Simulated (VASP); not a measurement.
Write the native input for VASP 6.6.1 that does the following.

```yaml
Task: G0W0 quasiparticle levels
Functional: PBE
Potentials_or_basis: VASP PAW PBE potentials, release 64 (Zr_sv_GW, O_GW)
Cutoff: 500 eV
k_mesh: 2 × 2 × 2
Occupations: gaussian, width 0.01 eV
Spin: no spin polarisation
Dipole_correction: no
GW_scheme: G0W0
GW_iterations: 1
Cutoff_of_the_response_function: 113.3
Frequency_points: 48
Empty_bands: 152
Further_INCAR_settings: ALGO = EVGW0; EDIFF = 1e-08; NBANDS = 164
```

Crystal: ZrO2.

```
Zr O
1.0
     0.00000    2.53568    2.53568
     2.53568    0.00000    2.53568
     2.53568    2.53568    0.00000
Zr O
1 2
Direct
  0.00000 0.00000 0.00000
  0.25000 0.25000 0.25000
  0.75000 0.75000 0.75000
```

One way to write it, as run:

POSCAR

```
ZrO2
1.0
    0.0000000000      2.5356849173      2.5356849173
    2.5356849173      0.0000000000      2.5356849173
    2.5356849173      2.5356849173      0.0000000000
Zr O
1 2
Direct
    0.0000000000      0.0000000000      0.0000000000
    0.2500000000      0.2500000000      0.2500000000
    0.7500000000      0.7500000000      0.7500000000
```

INCAR.step1

```
SYSTEM = ZrO2
PREC = Accurate
ENCUT = 500
EDIFF = 1E-8
ISMEAR = 0
SIGMA = 0.01
LREAL = .FALSE.
LASPH = .TRUE.
NELM = 60
ALGO = Normal
LWAVE = .TRUE.
LCHARG = .FALSE.
GGA = PE
```

INCAR.step2

```
SYSTEM = ZrO2
PREC = Accurate
ENCUT = 500
EDIFF = 1E-8
ISMEAR = 0
SIGMA = 0.01
LREAL = .FALSE.
LASPH = .TRUE.
NELM = 1
ALGO = Exact
LWAVE = .TRUE.
LCHARG = .FALSE.
GGA = PE
NBANDS = 164
LOPTICS = .TRUE.
ISTART = 1
```

INCAR.step3

```
SYSTEM = ZrO2
PREC = Accurate
ENCUT = 500
EDIFF = 1E-8
ISMEAR = 0
SIGMA = 0.01
LREAL = .FALSE.
LASPH = .TRUE.
ALGO = EVGW0
LWAVE = .FALSE.
LCHARG = .FALSE.
GGA = PE
NELMGW = 1
NBANDS = 164
ENCUTGW = 113.3
NOMEGA = 48
PRECFOCK = Fast
ISTART = 1
NBANDSGW = 20
```

KPOINTS

```
regular mesh
0
G
  2 2 2
  0 0 0
```

Potentials or basis: VASP PAW PBE potentials, release 64 (Zr_sv_GW, O_GW).

Launch:

```sh
$ cat potpaw_PBE.64/Zr_sv_GW/POTCAR potpaw_PBE.64/O_GW/POTCAR > POTCAR
$ cp INCAR.step1 INCAR
$ mpirun -np 1 vasp_std > vasp.out
$ cp INCAR.step2 INCAR
$ mpirun -np 1 vasp_std > vasp.out
$ cp INCAR.step3 INCAR
$ mpirun -np 1 vasp_std > vasp.out
```

It gave:

- Band gap on the k mesh, mean-field level: 3.11 eV, indirect (least direct gap 3.63 eV)
- Quasiparticle gap: 4.26 eV
- Least direct quasiparticle gap: 4.70 eV

Caveat: the k points lie up to 1.07 Å⁻¹ apart; screening cutoff and mesh are small and nothing is extrapolated, so the quasiparticle values aren't converged.

Run time: 38 s on 1 thread of Intel Xeon 8259CL, on a shared host, peak memory 0.24 GiB.

Follow-up:

A setting needs another look in the VASP run above. The frequency grid, with NOMEGA = 48 and OMEGAMAX left to VASP, is too coarse. By default VASP stretches the grid to reach the deepest valence level, and Zr_sv_GW holds deep semicore states, so few points are left for the transitions near the gap.

So the calculation was run again with these lines in the INCAR, all else as before:

```
NOMEGA = 96
OMEGAMAX = 30
```

A third run, with NOMEGA = 192, tests whether that is enough.

|  | first run | second run | third run |
| --- | --- | --- | --- |
| quasiparticle gap (eV) | 4.26 | 4.18 | 4.18 |
| least direct quasiparticle gap (eV) | 4.70 | 4.63 | 4.63 |

The coarse grid made the gap 0.08 eV too wide. Refining further doesn't move it, so about 4.18 eV is the value to keep from these settings. The k mesh, the bands and the response cutoff are unchanged, so this says nothing about their convergence.

All runs used VASP 6.6.1, the later ones in a build with local bug fixes that don't change this comparison. The second took 17 s on one core of an Intel Xeon 6975P-C, on a shared host.
